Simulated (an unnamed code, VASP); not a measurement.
# SnH5CN2Cl3: VASP beside the unnamed code, part 2 of 2

Wanted: the spread between two codes on one cell, functional and k mesh. The cell is taken from a series of runs on this material, whose earlier steps may have relaxed, scaled, displaced or heated it; both programs get it as it stands.

VASP 6.6.1 and the unnamed code.

So far: Set-up; VASP: G0W0 gap, PBE.

### 3. The unnamed code: G0W0 gap, PBE

Level of this step: the unnamed code beside VASP: G0W0 on Kohn-Sham DFT, plane waves, PBE (unnamed code).

The unnamed code runs on its PAW soft_1 files.

The same cell, functional and mesh now go to the unnamed code, which takes its cutoff from its data sets.

File input.yaml:

```yaml
crystal:
  lattice:
    - [6.28210648, 0.0, 0.0]
    - [0.0, 4.01355864, 4.3200404]
    - [0.0, -4.01355864, 4.3200404]
  atoms:
    - { symbol: Sn, position: [0.5, 0.3960621482, 0.3960621482] }
    - { symbol: H, position: [0.1946291428, 0.7247691722, 0.7247691722] }
    - { symbol: H, position: [0.8053708572, 0.7247691722, 0.7247691722] }
    - { symbol: H, position: [0.3184001274, 0.9074519814, 0.9074519814] }
    - { symbol: H, position: [0.6815998726, 0.9074519814, 0.9074519814] }
    - { symbol: H, position: [0.0, 0.0406661769, 0.0406661769] }
    - { symbol: C, position: [0.0, 0.914334728, 0.914334728] }
    - { symbol: "N", position: [0.1837827794, 0.842828318, 0.842828318] }
    - { symbol: "N", position: [0.8162172206, 0.842828318, 0.842828318] }
    - { symbol: Cl, position: [0.5, 0.8327290134, 0.3539284933] }
    - { symbol: Cl, position: [0.5, 0.3539284933, 0.8327290134] }
    - { symbol: Cl, position: [0.0, 0.438978497, 0.438978497] }
kpoints:
  mp_grid: { grid: [2, 2, 2] }
hamiltonian:
  xc: pbe
  pseudopotentials: { kind: paw, paw: { folder: soft_1 } }
scf:
  occupations: { method: fixed }
gw:
  n_empty_bands: 728
  ecut_chi: 140
  qp_bands: [v4, c4]
  qp_kpoints: band_edges
  screening: { model: contour_deformation }
```

The run is started by

```console
$ dft run input.yaml --threads 2 --pin off --max-ram 92160MiB --backend cuda --events-out ev --progress --plain --runs-dir out --devices 1 --max-vram 13GiB
```

Numbers of over 12 decimals in the logs are rounded to 6 here.

The log of the run:

```text
GPUs: using 1 of 1 available (devices: 1).
Engine: dft, x86_64-unknown-linux-gnu
Pseudopotentials: kind: paw
Pseudopotential: Sn, paw, valence charge 14, recommended cutoff 420 eV (normal), soft_1/Sn.paw
Pseudopotential: H, paw, valence charge 1, recommended cutoff 420 eV (normal), soft_1/H.paw
Pseudopotential: C, paw, valence charge 4, recommended cutoff 420 eV (normal), soft_1/C.paw
Pseudopotential: N, paw, valence charge 5, recommended cutoff 420 eV (normal), soft_1/N.paw
Pseudopotential: Cl, paw, valence charge 7, recommended cutoff 420 eV (normal), soft_1/Cl.paw
Functional definition: PBE
  parameter kappa = 0.804
  parameter beta = 0.066725
  exchange = pbe_x(kappa = kappa, mu = beta*pi^2/3)
  correlation = pbe_c(beta = beta)
device memory: the entry about to start is reckoned to put 1.7 GiB on a device that reports 28.7 GiB free (of which the cap on the GPU budget leaves the run 13.0 GiB)
GPU FFT provider: cuFFT
GPU libraries: cuBLAS 13.8.2, cuFFT 12.4.0, cuSOLVER 12.3.4
Crystal: 12 atoms, lattice volume = 217.848 Å³
Basis set: ecut = 420 eV, 4251 PW (Γ)
Bands: 39, of which v1, the nominal top of the filled ones, is band 27 counted from 1 (26 counted from 0)
Symmetry: 4 space group operations
Space group: Amm2 (ITA 38), of the structure as read, at distance tolerance 6.0e-5 Å
k-points: 6 of 8
Non-local potential: Sn, projectors of the file, l = 0: 2, l = 1: 2, l = 2: 2, l = 3: 1
Non-local potential: H, projectors of the file, l = 0: 2, l = 1: 1
Non-local potential: C, projectors of the file, l = 0: 2, l = 1: 2, l = 2: 1
Non-local potential: N, projectors of the file, l = 0: 2, l = 1: 2, l = 2: 1
Non-local potential: Cl, projectors of the file, l = 0: 2, l = 1: 2, l = 2: 1
PAW form: soft (Blöchl's): semilocal exchange-correlation on the pseudo side does not see the compensation charge
PAW one-centre angular grid: Sn, 590 points (default); XC on 64 Gauss nodes
PAW one-centre angular grid: H, 110 points (default); XC on 64 Gauss nodes
PAW one-centre angular grid: C, 110 points (default); XC on 64 Gauss nodes
PAW one-centre angular grid: N, 110 points (default); XC on 64 Gauss nodes
PAW one-centre angular grid: Cl, 110 points (default); XC on 64 Gauss nodes
Initial density: superposition of atomic densities (chi_scale 0.1, normalization cell), built separately for each of the 2 bonded fragments (scf.initial_density.interfragment_charge_transfer: auto; true builds it for the cell as a whole; a typed value also counts as a typed key of the start: scf.initial_density.chi_scale says what that changes, if anything)
Initial wavefunctions: pseudopotential atomic-orbital guess
GPU buffer pool allocated for 72000 grid points (all kernels)
GPU transforms: local potential and band sums: pruned to the plane-wave sphere, on 45×40×40
Functional: x = pbe(κ = 0.804, μ = 0.219515), c = pbe(β = 0.066725)
SCF iter   1: F=—  HF=-10370.076976 eV  |F-HF|=—  |Δ(HF+E_count)|=         —  Δρ=6.88e-2  dr2=9.16e0  ethr=3.10e-3  ⟨swp⟩=5.0  Hψ=891  notcnv=0  defer=58
preconditioner: auto → Resta (q_TF=auto, 2.162 Å⁻¹)  ε∞=2.7  [insulator: Δε(μ)=1.924 eV  Ē_g=12.212 eV  n_scr=32 (ndim 8)  ℏωp=15.9 eV  f_vac=0.088  ε∞_Penn≈2.7]
SCF iter   2: F=—  HF=-10367.521353 eV  |F-HF|=—  |Δ(HF+E_count)|=    2.56e0  Δρ=3.06e-2  dr2=1.42e0  ethr=3.10e-3  ⟨swp⟩=3.0  Hψ=487  notcnv=0  defer=57
SCF iter   3: F=—  HF=-10367.223607 eV  |F-HF|=—  |Δ(HF+E_count)|=   2.98e-1  Δρ=1.11e-2  dr2=2.36e-1  ethr=2.62e-3  ⟨swp⟩=2.0  Hψ=387  notcnv=0  defer=58
SCF iter   4: F=—  HF=-10367.196831 eV  |F-HF|=—  |Δ(HF+E_count)|=   2.68e-2  Δρ=2.66e-3  dr2=1.75e-2  ethr=4.38e-4  ⟨swp⟩=2.0  Hψ=337  notcnv=0  defer=60
SCF iter   5: F=—  HF=-10367.201766 eV  |F-HF|=—  |Δ(HF+E_count)|=   4.94e-3  Δρ=8.24e-4  dr2=1.95e-3  ethr=3.23e-5  ⟨swp⟩=2.2  Hψ=328  notcnv=0  defer=60
SCF iter   6: F=—  HF=-10367.203314 eV  |F-HF|=—  |Δ(HF+E_count)|=   1.55e-3  Δρ=1.98e-4  dr2=1.22e-4  ethr=3.62e-6  ⟨swp⟩=2.2  Hψ=343  notcnv=0  defer=60
SCF iter   7: F=—  HF=-10367.203331 eV  |F-HF|=—  |Δ(HF+E_count)|=   1.79e-5  Δρ=5.46e-5  dr2=6.71e-6  ethr=2.25e-7  ⟨swp⟩=2.0  Hψ=362  notcnv=0  defer=58
SCF iter   8: F=—  HF=-10367.203339 eV  |F-HF|=—  |Δ(HF+E_count)|=   7.30e-6  Δρ=1.16e-5  dr2=4.22e-7  ethr=1.24e-8  ⟨swp⟩=2.0  Hψ=297  notcnv=0  defer=54
SCF iter   9: F=-10367.203339 eV  HF=-10367.203339 eV  |F-HF|=2.07e-8  |Δ(HF+E_count)|=   4.99e-7  Δρ=2.72e-6  dr2=2.10e-8  ethr=1.85e-10  ⟨swp⟩=15.3  Hψ=1483  notcnv=0
SCF 1 converged in 9 iterations: F = -10367.203339 eV  dr2 = 2.10e-8
  greatest PAW one-centre occupation: 0.993 electrons in one spin orbital (limit 2), on the Sn atom at site 0 (counted from 0), in its partial waves of l = 2
device memory: the entry about to start is reckoned to put 2.2 GiB on a device that reports 28.8 GiB free (of which the cap on the GPU budget leaves the run 13.0 GiB)
NSCF: frozen V_eff on 6 k-points
the band table was solved once the SCF had ended and its energy, with any forces and stress, was formed, with the checks that follow a solve (1062 applications of the Hamiltonian). They found nothing against the state; the energy, forces and stress were not computed again (output.eigenvalues in the input reference)
device memory: the entry about to start is reckoned to put 4.5 GiB on a device that reports 28.8 GiB free (of which the cap on the GPU budget leaves the run 13.0 GiB)
NSCF: frozen V_eff on 6 k-points
G₀W₀ screening: q 1/6
[... further progress lines ...]
device memory: the entry about to start is reckoned to put 0.7 GiB on a device that reports 40.2 GiB free (of which the cap on the GPU budget leaves the run 13.0 GiB)
NSCF: frozen V_eff on 1 k-points
device memory: the entry about to start is reckoned to put 0.7 GiB on a device that reports 40.2 GiB free (of which the cap on the GPU budget leaves the run 13.0 GiB)
NSCF: frozen V_eff on 1 k-points
SCF converged after 9 iterations
Free energy (F): -10367.203339 eV
Harris-Foulkes:  -10367.203339 eV  (|F-HF|=2.07e-8)
Internal energy: -10367.203339 eV  (E = F + TS)
E sigma→0 (E₀):  -10367.203339 eV
Fermi energy:    1.246795 eV
--- Per-component energies (eV) ---
  E_band       = -457.238984
  E_kinetic    = 1035.861517
  E_local      = -3647.573365  (includes V_loc(G=0)·N_el)
  E_nonlocal   = 335.712951
  E_hartree    = 1445.095163
  E_xc         = -653.584988
  E_vxc        = -688.115627  (∫ρ·V_xc dr)
  E_paw        = -6705.899128  (= ΣΔE_a)
  E_vpaw       = -383.313769  (= ΣTr[D̂ρ^β])
  E_aug_tail   = -0.002670  (compensation charges beyond the density's cutoff)
  E_ewald      = -2176.812818
  E_smearing   = -0.000000  (= −TS)
  E_closure    = 0.000000  (closes the sum)
  Σ components = -10367.203339   (vs F -10367.203339, Δ=0.00e0)
--- Band table (eV; the first three rows and the last of 6) ---
  k-point 0: bands = [... 23 lower, -0.7918, -0.2952, -0.0154, 0.1497, 4.5313, 5.3849, 5.5466, 6.3322, ... 8 higher]
  k-point 1: bands = [... 23 lower, -0.3179, -0.2961, 0.0977, 0.2405, 4.3260, 4.5976, 5.2398, 6.2186, ... 8 higher]
  k-point 2: bands = [... 23 lower, -0.4304, -0.2138, 0.0904, 0.9068, 3.8395, 4.0184, 4.7225, 4.9435, ... 8 higher]
  k-point 5: bands = [... 23 lower, -0.4786, -0.0969, 0.2519, 1.2468, 3.2759, 3.9180, 4.0530, 4.6815, ... 8 higher]
--- G₀W₀: contour deformation, 6 samples at zero and on the imaginary axis and 1 off it, 8 q-points, 728 empty bands' worth ---
  eigenvalues of the whole cell's RPA ε∞ on this k-mesh (on a slab, of 1 + 4πα/V) = 3.8351, 4.1105, 4.5154; static W/v taken at q = 0 is 0.241581
  gw.qp_kpoints: band_edges: 6 of 6 stored k-points solved, in 1 pass; an edge of the gap read off the rows below is read off those points alone
    ik  band        ε_KS         Σx   Σc(E_QP)       V_xc       Z   E_QP_lin       E_QP  E_QP is
     0    24     -0.7918   -20.3858     3.2975   -15.7846  0.7165    -2.1662    -2.0954  root
     0    25     -0.2952   -20.2815     3.0177   -16.1100  0.7140    -1.5013    -1.4490  root
     0    26     -0.0154   -19.9581     3.1330   -15.5860  0.7115    -1.3204    -1.2545  root
     0    27      0.1497   -20.2467     3.3318   -15.6217  0.7097    -1.2173    -1.1435  root
     0    28      4.5313    -8.8689    -4.1201   -14.4531  0.7664     6.0639     5.9953  root
     0    29      5.3849    -5.1132    -3.7676    -9.5320  0.7952     6.0464     6.0360  root
     0    30      5.5466    -8.8623    -4.0664   -13.5099  0.7273     6.1363     6.1278  root
     0    31      6.3322    -8.1668    -4.0604   -12.8933  0.7557     7.0132     6.9983  root
     1    24     -0.3179   -20.4497     3.0262   -16.2445  0.7179    -1.5496    -1.4968  root
     1    25     -0.2961   -19.6039     2.8438   -15.5454  0.7171    -1.5731    -1.5108  root
     1    26      0.0977   -20.0617     3.3227   -15.4412  0.7097    -1.2752    -1.2000  root
     1    27      0.2405   -19.6017     2.3094   -16.1446  0.7312    -0.9536    -0.9072  root
     1    28      4.3260    -8.0340    -3.7758   -12.5606  0.7707     5.0918     5.0767  root
     1    29      4.5976    -8.8359    -4.1198   -14.2918  0.7645     5.9900     5.9337  root
     1    30      5.2398    -8.5429    -3.8952   -12.9898  0.7385     5.8000     5.7916  root
     1    31      6.2186    -5.9688    -4.0273   -10.8611  0.7833     7.1039     7.0836  root
     2    24     -0.4304   -21.2760     3.0181   -17.0210  0.7324    -1.7195    -1.6672  root
     2    25     -0.2138   -19.6176     3.1908   -15.1754  0.7092    -1.5361    -1.4651  root
     2    26      0.0904   -20.0183     3.3096   -15.4150  0.7100    -1.2778    -1.2032  root
     2    27      0.9068   -19.4037     1.5754   -16.7807  0.7469    -0.1732    -0.1409  root
     2    28      3.8395    -7.2659    -3.6322   -11.4211  0.7779     4.3693     4.3626  root
     2    29      4.0184    -7.2553    -3.7239   -11.6737  0.7753     4.7251     4.7128  root
     2    30      4.7225    -9.0106    -4.1864   -14.5884  0.7621     6.1775     6.1139  root
     2    31      4.9435    -8.4086    -3.7360   -12.6689  0.7457     5.4752     5.4677  root
[...]
5    24     -0.4786   -20.0901     2.9672   -16.0112  0.7080    -1.6408    -1.5903  root
     5    25     -0.0969   -19.8277     3.1750   -15.4009  0.7112    -1.4168    -1.3486  root
     5    26      0.2519   -20.5359     3.2771   -15.9734  0.7129    -1.1029    -1.0335  root
     5    27      1.2468   -18.9437     1.3981   -16.5159  0.7498     0.1881     0.2171  root
     5    28      3.2759    -6.9237    -3.4833   -10.8692  0.7773     3.7431     3.7382  root
     5    29      3.9180    -7.5788    -3.6844   -11.8097  0.7764     4.4719     4.4645  root
     5    30      4.0530    -7.0385    -3.6451   -11.2039  0.7757     4.5800     4.5733  root
     5    31      4.6815    -9.2932    -4.2944   -15.1742  0.7618     6.3557     6.2681  root
```

Run time: 28 s. Hardware: 1 × NVIDIA H100 80GB HBM3 (shared by up to 6 runs) with 2 threads of AMD EPYC 7R13 (Zen 3), shared host; peak memory 2 GiB.

### 4. Side by side

Known differences besides the potentials themselves: fixed occupations in the unnamed code, narrow Gaussian smearing in VASP; the cutoff is 420 eV in the unnamed code and 450 eV in VASP; VASP leaves aspherical gradient terms in its spheres out (LASPH is not set), the unnamed code keeps them; the unnamed code integrates over frequency by contour deformation, VASP on a grid of NOMEGA points; the unnamed code's G0W0 levels solve the quasiparticle equation, VASP's are linearised. Total energies have different zeros and are not compared.

Both answers:

```csv
quantity,unnamed code,VASP,difference
G0W0 gap on the mesh (eV),3.52,3.56,-0.04
Kohn-Sham gap under it (eV),2.03,2.03,0.00
```

### 5. Summary of results

- difference in G0W0 gap on the mesh (G0W0 gap, PBE): -0.042 eV

In words: The difference in G0W0 gap on the mesh is -0.042 eV (G0W0 gap, PBE). Such differences can come from data sets, numerical settings and the points named under the comparisons, not from the functional's error against experiment.

[Lines on the potential files, build, host, timing and source positions are cut from VASP's logs without a mark.]

[Logs are printed without paths, hosts, clocks, repeated set-up lines and the standing remarks that a program may print on its own settings, such as how far it seeks lower states.]

[Hosts, paths, dates, database ids (printed as entryN), source tags and the programs' standing remarks are cut or masked in the printed files.]
